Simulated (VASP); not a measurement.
# Na2Sb (Fm-3m) in VASP: notebook

Na2Sb is run at these levels: PBE; tasks: single point, relaxation of cell and atoms.

Program: VASP 6.6.1. These are calculated values, not measurements. Logs are shortened: lines on timing, memory, paths and dates and some standing lists are left out, and cuts for length are marked.

### Step 1. The cell of the first run

It takes space group Fm-3m (No. 225, cubic). The conventional cell has a = 7.381 Å, b = 7.381 Å, c = 7.381 Å, α = 90.00°, β = 90.00°, γ = 90.00°. Within 4.2 Å of Na (site symmetry -43m) lie 4 Sb at 3.20 Å and 6 Na at 3.69 Å. Within 4.2 Å of Sb (site symmetry m-3m) lie 8 Na at 3.20 Å.

### Step 2. Single point, PBE

INCAR

```
PREC     = Accurate       # precision mode
ENCUT    = 520            # plane-wave cutoff, eV
EDIFF    = 1E-7           # SCF threshold, eV
ISMEAR   = 0              # smearing method
SIGMA    = 0.1            # smearing width, eV
LREAL    = False          # projectors in reciprocal space
LASPH    = True           # aspherical terms in the spheres
NELM     = 100            # most SCF steps
ALGO     = Normal         # electronic algorithm
ISIF     = 2              # what is computed and relaxed
LWAVE    = False          # write WAVECAR
LCHARG   = False          # write CHGCAR
GGA      = PE             # functional
NBANDS   = 16             # bands
```

KPOINTS

```
Automatic mesh
0
Gamma
  4 4 4
```

POSCAR

```
Na2Sb
1.0
    0.0000000000      3.6905349812      3.6905349812
    3.6905349812      0.0000000000      3.6905349812
    3.6905349812      3.6905349812      0.0000000000
Na Sb
2 1
Direct
    0.2500000000      0.2500000000      0.2500000000
    0.7500000000      0.7500000000      0.7500000000
    0.5000000000      0.5000000000      0.5000000000
```

Potentials or basis: VASP PAW PBE potentials, release 64 (Na_pv, Sb).

Started as:

```sh
$ cat potpaw_PBE.64/Na_pv/POTCAR potpaw_PBE.64/Sb/POTCAR > POTCAR
$ mpirun -np 1 vasp_std > vasp.out
```

OUTCAR:

```text
PREC = Accurate
   ENCUT = 520
   EDIFF = 1E-7
   ISMEAR = 0
   LREAL = False
   LASPH = True
   NELM = 100
   ISIF = 2
   GGA = PE

 ion  position               nearest neighbor table
   1  0.250  0.250  0.250-   3 3.20   3 3.20   3 3.20   3 3.20
   2  0.750  0.750  0.750-   3 3.20   3 3.20   3 3.20   3 3.20
   3  0.500  0.500  0.500-   1 3.20   1 3.20   1 3.20   1 3.20   2 3.20   2 3.20   2 3.20   2 3.20

  LATTYP: Found a face centered cubic cell.
 ALAT       =     7.3810699624

  Lattice vectors:

 A1 = (   0.0000000000,   3.6905349812,   3.6905349812)
 A2 = (   3.6905349812,   0.0000000000,   3.6905349812)
 A3 = (   3.6905349812,   3.6905349812,   0.0000000000)

Analysis of symmetry for initial positions (statically):
=====================================================================
 Subroutine PRICEL returns:
 Original cell was already a primitive cell.

 Routine SETGRP: Setting up the symmetry group for a
 face centered cubic supercell.

 Subroutine GETGRP returns: Found 48 space group operations
 (whereof 48 operations were pure point group operations)
 out of a pool of 48 trial point group operations.

The static configuration has the point symmetry O_h .

Analysis of symmetry for dynamics (positions and initial velocities):
=====================================================================
 Subroutine PRICEL returns:
 Original cell was already a primitive cell.

 Routine SETGRP: Setting up the symmetry group for a
 face centered cubic supercell.

 Subroutine GETGRP returns: Found 48 space group operations
 (whereof 48 operations were pure point group operations)
 out of a pool of 48 trial point group operations.

The dynamic configuration has the point symmetry O_h .

 Subroutine INISYM returns: Found 48 space group operations
 (whereof 48 operations are pure point group operations),
 and found     1 'primitive' translations

----------------------------------------------------------------------------------------

                                     Primitive cell

  volume of cell :     100.5305

  direct lattice vectors                    reciprocal lattice vectors
     0.000000000  3.690534981  3.690534981    -0.135481713  0.135481713  0.135481713
     3.690534981  0.000000000  3.690534981     0.135481713 -0.135481713  0.135481713
     3.690534981  3.690534981  0.000000000     0.135481713  0.135481713 -0.135481713

  length of vectors
     5.219204623  5.219204623  5.219204623     0.234661210  0.234661210  0.234661210

  position of ions in fractional coordinates (direct lattice)
     0.250000000  0.250000000  0.250000000
     0.750000000  0.750000000  0.750000000
     0.500000000  0.500000000  0.500000000

  ion indices of the primitive-cell ions
   primitive index   ion index
                 1           1
                 2           2
                 3           3

----------------------------------------------------------------------------------------

 KPOINTS: Automatic mesh

Automatic generation of k-mesh.
 Grid dimensions read from file:
 generate k-points for:    4    4    4

 Generating k-lattice:

  Cartesian coordinates                     Fractional coordinates (reciprocal lattice)
    -0.033870428  0.033870428  0.033870428     0.250000000  0.000000000  0.000000000
     0.033870428 -0.033870428  0.033870428     0.000000000  0.250000000  0.000000000
     0.033870428  0.033870428 -0.033870428     0.000000000  0.000000000  0.250000000

  Length of vectors
     0.058665302  0.058665302  0.058665302

  Shift w.r.t. Gamma in fractional coordinates (k-lattice)
     0.000000000  0.000000000  0.000000000

 Subroutine IBZKPT returns following result:
 ===========================================

 Found      8 irreducible k-points:

 Following reciprocal coordinates:
            Coordinates               Weight
  0.000000  0.000000  0.000000      1.000000
  0.250000  0.000000  0.000000      8.000000
  0.500000  0.000000  0.000000      4.000000
  0.250000  0.250000  0.000000      6.000000
  0.500000  0.250000  0.000000     24.000000
 -0.250000  0.250000  0.000000     12.000000
  0.500000  0.500000  0.000000      3.000000
 -0.250000  0.500000  0.250000      6.000000
   k-points           NKPTS =      8   k-points in BZ     NKDIM =      8   number of bands    NBANDS=     16
   number of dos      NEDOS =    301   number of ions     NIONS =      3
   total plane-waves  NPLWV =  64000
   dimension x,y,z NGX =    40 NGY =   40 NGZ =   40
   dimension x,y,z NGXF=    80 NGYF=   80 NGZF=   80
   ions per type =               2   1
   NGX,Y,Z   is equivalent  to a cutoff of  12.74, 12.74, 12.74 a.u.
   NGXF,Y,Z  is equivalent  to a cutoff of  25.48, 25.48, 25.48 a.u.
 SYSTEM =  unknown system
   PREC   = accura    normal or accurate (medium, high low for compatibility)
   ISTART =      0    job   : 0-new  1-cont  2-samecut
   ICHARG =      2    charge: 1-file 2-atom 10-const
   ISPIN  =      1    spin polarized calculation?
   LNONCOLLINEAR =      F non collinear calculations
   LSORBIT =      F    spin-orbit coupling
   LASPH  =      T    aspherical Exc in radial PAW
   ENCUT  =  520.0 eV  38.22 Ry    6.18 a.u.   9.70  9.70  9.70*2*pi/ulx,y,z
   NELM   =    100;   NELMIN=  2; NELMDL= -5     # of ELM steps
   EDIFF  = 0.1E-06   stopping-criterion for ELM
   LREAL  =      F    real-space projection
   EDIFFG = 0.1E-05   stopping-criterion for IOM
   NSW    =      0    number of steps for IOM
   IBRION =     -1    ionic relax: 0-MD 1-quasi-New 2-CG
   NFREE  =      0    steps in history (QN), initial steepest desc. (CG)
   ISIF   =      2    stress and relaxation
   ISYM   =      2    0-nonsym 1-usesym 2-fastsym
   POTIM  = 0.5000    time-step for ionic-motion
   TEBEG  =    0.0;   TEEND  =   0.0 temperature during run
   PSTRESS=    0.0 pullay stress
   NELECT =      19.0000    total number of electrons
   NUPDOWN=      -1.0000    fix difference up-down
   EMIN   =  10.00;   EMAX   =-10.00  energy-range for DOS
   EFERMI =   0.00;   METHOD = LEGACY
   ISMEAR =     0;   SIGMA  =   0.10  broadening in eV -4-tet -1-fermi 0-gaus
   EFERMI_NEDOS =   21; number of points for ismear=-14 and -15
   IALGO  =     38    algorithm
   IMIX   =      4    mixing-type and parameters
     AMIX     =   0.40;   BMIX     =  1.00
     AMIX_MAG =   1.60;   BMIX_MAG =  1.00
  volume/ion in A,a.u.               =      33.51       226.14
  Fermi-wavevector in a.u.,A,eV,Ry     =   0.939493  1.775384 12.009133  0.882646
  Thomas-Fermi vector in A             =   2.066810
   LORBIT       =      0    0 simple, 1 ext, 2 COOP (PROOUT), +10 PAW based schemes
   GGA     = PE    functional components
   LHFCALC =     F    Hartree Fock is set to
   AEXX    =    0.0000 exact exchange contribution
   IVDW    =     0    specifies the selected vdW correction
   LEPSILON=     F    determine dielectric tensor
   LRPA    =     F    only Hartree local field effects (RPA)
 non-spin polarized calculation
 Gauss-broadening in eV      SIGMA  =   0.10
  energy-cutoff  :      520.00
  volume of cell :      100.53
 maximum number of plane-waves:      2733
 NGX is ok and might be reduce to    40
   NGX = 19   NGY = 19   NGZ = 19

 number of electron      19.0000019 magnetization

 Free energy of the ion-electron system (eV)
  ---------------------------------------------------
  ext. energy  EPLUGINS =         0.00000000
  ---------------------------------------------------
  free energy    TOTEN  =        -7.41767861 eV

  energy without entropy =       -7.39850418  energy(sigma->0) =       -7.40809139

 E-fermi :   1.0791     XC(G=0):  -7.3514

 val. band max:        0.9375784819   @ k =   0.2500   0.2500   0.0000
 cond. band min:       1.1004509058   @ k =  -0.2500   0.2500   0.0000
 fundamental gap:      0.1628724239
 Fermi energy:         1.0791236317

 k-point     1 :       0.0000    0.0000    0.0000
  band No.  band energies     occupation
      1     -22.4180      2.00000
      2     -22.4180      2.00000
      3     -22.4180      2.00000
      4     -22.4008      2.00000
      5     -22.4008      2.00000
      6     -22.4008      2.00000
      7      -7.0249      2.00000
      8       1.3646      0.00005
      9       1.3646      0.00005
     10       1.3646      0.00005
     11       2.9396      0.00000
     12       6.1279      0.00000
     13       6.1279      0.00000
     14       6.1279      0.00000
     15       7.9961      0.00000
     16       7.9961      0.00000

 k-point     2 :       0.2500    0.0000    0.0000
  band No.  band energies     occupation
      1     -22.4161      2.00000
      2     -22.4156      2.00000
      3     -22.4156      2.00000
      4     -22.4039      2.00000
      5     -22.4034      2.00000
      6     -22.4034      2.00000
      7      -6.8648      2.00000
      8      -0.0227      2.00000
      9       1.2315      0.03122
     10       1.2315      0.03122
     11       4.0477      0.00000
     12       6.2272      0.00000
     13       6.2526      0.00000
     14       6.2526      0.00000
     15       7.5781      0.00000
     16       7.5781      0.00000

 k-point     3 :       0.5000    0.0000    0.0000
  band No.  band energies     occupation
      1     -22.4113      2.00000
      2     -22.4101      2.00000
      3     -22.4099      2.00000
      4     -22.4099      2.00000
      5     -22.4092      2.00000
      6     -22.4092      2.00000
      7      -6.6858      2.00000
      8      -0.8387      2.00000
      9       1.1149      0.61259
     10       1.1149      0.61258
     11       4.0826      0.00000
     12       5.8748      0.00000
     13       5.8748      0.00000
     14       6.7466      0.00000
     15       9.1571      0.00000
     16       9.7247      0.00000

 k-point     4 :       0.2500    0.2500    0.0000
  band No.  band energies     occupation
      1     -22.4196      2.00000
      2     -22.4196      2.00000
      3     -22.4128      2.00000
      4     -22.4073      2.00000
      5     -22.3996      2.00000
      6     -22.3996      2.00000
      7      -6.8119      2.00000
      8       0.0272      2.00000
      9       0.9376      1.95469
     10       0.9376      1.95469
     11       4.3397      0.00000
     12       5.1285      0.00000
     13       6.3298      0.00000
     14       7.2222      0.00000
     15       7.2222      0.00000
     16       8.6385      0.00000

 k-point     5 :       0.5000    0.2500    0.0000
  band No.  band energies     occupation
      1     -22.4204      2.00000
      2     -22.4180      2.00000
      3     -22.4178      2.00000
      4     -22.4020      2.00000
      5     -22.4017      2.00000
      6     -22.4003      2.00000
      7      -6.6326      2.00000
      8      -0.5239      2.00000
      9       0.3626      2.00000
     10       0.8330      1.99950
     11       4.3324      0.00000
     12       5.6227      0.00000
     13       6.4806      0.00000
     14       7.0163      0.00000
     15       8.5335      0.00000
     16       9.6063      0.00000

 k-point     6 :      -0.2500    0.2500    0.0000
  band No.  band energies     occupation
      1     -22.4214      2.00000
      2     -22.4117      2.00000
      3     -22.4109      2.00000
      4     -22.4090      2.00000
      5     -22.4082      2.00000
      6     -22.3986      2.00000
      7      -6.6920      2.00000
      8      -0.3733      2.00000
      9       0.3040      2.00000
     10       1.1005      0.76295
     11       4.9728      0.00000
     12       5.5628      0.00000
     13       6.3152      0.00000
     14       6.6371      0.00000
     15       7.2667      0.00000
     16       9.2147      0.00000

 k-point     7 :       0.5000    0.5000    0.0000
  band No.  band energies     occupation
      1     -22.4248      2.00000
      2     -22.4212      2.00000
      3     -22.4212      2.00000
      4     -22.3985      2.00000
      5     -22.3985      2.00000
      6     -22.3966      2.00000
      7      -6.5748      2.00000
      8      -0.6633      2.00000
      9       0.6031      2.00000
     10       0.6031      2.00000
     11       3.5185      0.00000
     12       4.5169      0.00000
     13       8.8112      0.00000
     14       8.9062      0.00000
     15       8.9062      0.00000
     16      10.4823      0.00000

 k-point     8 :      -0.2500    0.5000    0.2500
  band No.  band energies     occupation
      1     -22.4236      2.00000
      2     -22.4224      2.00000
      3     -22.4099      2.00000
      4     -22.4099      2.00000
      5     -22.3976      2.00000
      6     -22.3975      2.00000
      7      -6.5722      2.00000
      8      -0.1505      2.00000
      9      -0.1505      2.00000
     10       0.4057      2.00000
     11       4.7565      0.00000
     12       6.2265      0.00000
     13       6.3179      0.00000
     14       6.3179      0.00000
     15       9.3445      0.00000
     16       9.3445      0.00000

------------------------ aborting loop because EDIFF is reached ----------------------------------------

  FORCE on cell =-STRESS in cart. coord.  units (eV):
  Direction    XX          YY          ZZ          XY          YZ          ZX
  --------------------------------------------------------------------------------------
  -------------------------------------------------------------------------------------
  Total        0.1260132      0.1260132      0.1260132     -0.0000000     -0.0000000      0.0000000
  in kB        2.0083004      2.0083004      2.0083004     -0.0000000     -0.0000000      0.0000000
  external PRESSURE =       2.0083004 kB  Pullay stress =       0.0000000 kB

 VOLUME and BASIS-vectors are now :
 -----------------------------------------------------------------------------
  energy-cutoff  :      520.00
  volume of cell :      100.53
      direct lattice vectors                 reciprocal lattice vectors
     0.000000000  3.690534981  3.690534981    -0.135481713  0.135481713  0.135481713
     3.690534981  0.000000000  3.690534981     0.135481713 -0.135481713  0.135481713
     3.690534981  3.690534981  0.000000000     0.135481713  0.135481713 -0.135481713

 POSITION                                       TOTAL-FORCE (eV/Angst)
 -----------------------------------------------------------------------------------
      1.84527      1.84527      1.84527         0.000000      0.000000      0.000000
      5.53580      5.53580      5.53580        -0.000000     -0.000000     -0.000000
      3.69053      3.69053      3.69053         0.000000      0.000000     -0.000000
 -----------------------------------------------------------------------------------
    total drift:                               -0.000000     -0.000000      0.000000

  FREE ENERGIE OF THE ION-ELECTRON SYSTEM (eV)
  ---------------------------------------------------
  free  energy   TOTEN  =        -7.4176786064 eV

  energy  without entropy=       -7.3985041778  energy(sigma->0) =       -7.40809139
```

Wall time 7.3 s (1 thread of Intel Xeon 6975P-C (Granite Rapids), shared host); peak memory 0.23 GiB.

Results:

| Item | Value |
| --- | --- |
| Free energy | -7.4177 eV |
| Pressure | 0.2 GPa |

Levels at points of the mesh, in eV from the Fermi level:
| k point | band 5 | band 6 | band 7 | band 8 | band 9 | band 10 | band 11 | band 12 | band 13 | band 14 |
| --- | --- | --- | --- | --- | --- | --- | --- | --- | --- | --- |
| (0.00, 0.00, 0.00) | -23.48 | -23.48 | -8.10 | 0.29 | 0.29 | 0.29 | 1.86 | 5.05 | 5.05 | 5.05 |
| (0.50, 0.00, 0.00) | -23.49 | -23.49 | -7.76 | -1.92 | 0.04 | 0.04 | 3.00 | 4.80 | 4.80 | 5.67 |
| (0.50, 0.50, 0.00) | -23.48 | -23.48 | -7.65 | -1.74 | -0.48 | -0.48 | 2.44 | 3.44 | 7.73 | 7.83 |

Caveat: the k points lie up to 0.37 Å⁻¹ apart; spin-orbit coupling is left out, which moves the levels of the heavy elements.

### Step 3. Relaxation of cell and atoms, PBE

This run uses another cell than the first one, of 26.45 Å³/atom, 0.789 times its volume.

INCAR

```
SYSTEM = Na2Sb
  ALGO = Normal
  EDIFF = 1E-6
  EDIFFG = -0.04
  ENCUT = 600
  GGA = PE
  IBRION = 2
  ISIF = 3
  ISMEAR = 0
  LASPH = .True.
  LCHARG = .False.
  LREAL = .False.
  LWAVE = .False.
  NELM = 60
  NSW = 90
  PREC = Accurate
  SIGMA = 0.1
```

KPOINTS

```
k-points
0
Gamma
  4 4 4
  0 0 0
```

POSCAR

```
Na2Sb
1.0
    0.0000000000      3.4106935700      3.4106935700
    3.4106935700      0.0000000000      3.4106935700
    3.4106935700      3.4106935700      0.0000000000
Na Sb
2 1
Direct
    0.2500000000      0.2500000000      0.2500000000
    0.7500000000      0.7500000000      0.7500000000
    0.5000000000      0.5000000000      0.5000000000
```

Potentials or basis: VASP PAW PBE potentials, release 64 (Na_pv, Sb).

Started as:

```sh
$ cat potpaw_PBE.64/Na_pv/POTCAR potpaw_PBE.64/Sb/POTCAR > POTCAR
$ mpirun -np 1 vasp_std > vasp.out
```

Wall time 19 s (1 thread of Intel Xeon 6975P-C (Granite Rapids), shared host); peak memory 0.23 GiB.

Results (log left out):

```
Free energy                            : -7.4177 eV
Relaxed volume                         : 33.97 Å³/atom
Relaxed cell                           : a = 5.243 Å, b = 5.243 Å, c = 5.243 Å, α = 60.00°, β = 60.00°, γ = 60.00°
Space group after relaxing (to 0.05 Å) : Fm-3m (No. 225)
Energy gained by relaxing              : 134.6 meV/atom
Ionic steps                            : 4
Pressure after relaxing                : 0.0 GPa
```

Step by step:
```
step  energy change (eV)  largest force (eV/Å)  pressure (GPa)  volume (Å³)
   1              0.0000                0.0000            7.19        79.35
   2             -0.3657                0.0000            1.59        93.78
   3             -0.4020                0.0000           -0.28       103.52
   4             -0.4037                0.0000           -0.04       101.90
```

Final structure:
```
Na Sb
1.0
     0.00000    3.70720    3.70720
     3.70720    0.00000    3.70720
     3.70720    3.70720    0.00000
Na Sb
2 1
Direct
  0.25000 0.25000 0.25000
  0.75000 0.75000 0.75000
  0.50000 0.50000 0.50000
```

Levels at points of the mesh, in eV from the Fermi level:
```tsv
k point	band 6	band 7	band 8	band 9	band 10	band 11	band 12	band 13
(0.00, 0.00, 0.00)	-23.50	-8.08	0.28	0.28	0.28	1.82	5.02	5.02
(0.50, 0.00, 0.00)	-23.51	-7.75	-1.89	0.04	0.04	2.97	4.78	4.78
(0.50, 0.50, 0.00)	-23.49	-7.64	-1.72	-0.47	-0.47	2.44	3.41	7.76
```

Caveat: the k points lie up to 0.37 Å⁻¹ apart in the final cell; the volume moved by over 15 % at a fixed basis, so the end points are rough; spin-orbit coupling is left out, which moves the levels of the heavy elements.

### Step 4. Relaxation of cell and atoms, PBE

This run uses another cell than the first one, of 26.45 Å³/atom, 0.789 times its volume.

INCAR

```
SYSTEM = Na2Sb
  ALGO = Normal
  EDIFF = 1E-7
  EDIFFG = -0.04
  ENCUT = 600
  GGA = PE
  GGA_COMPAT = .False.
  IBRION = 2
  ISIF = 3
  ISMEAR = 0
  LASPH = .True.
  LCHARG = .False.
  LREAL = .False.
  LWAVE = .False.
  NELM = 120
  NELMIN = 4
  NSW = 90
  PREC = Accurate
  SIGMA = 0.1
```

KPOINTS is that of step 3.

POSCAR is that of step 3.

Potentials or basis: VASP PAW PBE potentials, release 64 (Na_sv, Sb_d_GW).

Started as:

```sh
$ cat potpaw_PBE.64/Na_sv/POTCAR potpaw_PBE.64/Sb_d_GW/POTCAR > POTCAR
$ mpirun -np 1 vasp_std > vasp.out
```

It took 60 s on 1 thread of AMD EPYC 9R45 (Zen 5), shared host; peak memory 0.21 GiB.

The run converged, but its numbers aren't listed here, since they failed a check.

Caveat: the k points lie up to 0.40 Å⁻¹ apart in the final cell; the cutoff lies under the usual one of these potentials, which adds a basis-set error; spin-orbit coupling is left out, which moves the levels of the heavy elements.

Refining the calculation:

There is a fault in the input of one of the VASP runs behind these results (Na2Sb, PBE, 4×4×4 mesh, Na_sv Sb_d_GW). ENCUT = 600 eV lies below the default cutoff (ENMAX) of the Na_sv potential. An incomplete basis shows most in the stress, where it acts as a false pressure (Pulay stress), and so also in a relaxed cell. The usual choice for stresses is about 1.3 times the largest ENMAX.

The run was repeated with this line in the INCAR, and nothing else changed:

```
ENCUT = 840
```

|  | first run | second run |
| --- | --- | --- |
| relaxed volume per atom (Å³) | 26.27 | 33.23 |
| relaxed length of the first cell vector (Å) | 4.813 | 5.205 |

With the change the relaxed volume per atom grows by 6.96 Å³ (26 %). As far as this setting goes, the second run's values are the better ones. But the second run ends far from its input cell, whose plane waves it kept, so it should be relaxed again from there. The other settings and the input cell are as before, and weren't tested. The table's cell vectors are those of the input file, which needn't be the axes named or drawn above.

Both runs used VASP 6.6.1, the later one in a build with local bug fixes that don't change this comparison. The second took 116 s on one core of an Intel Xeon 6975P-C, on a shared host.
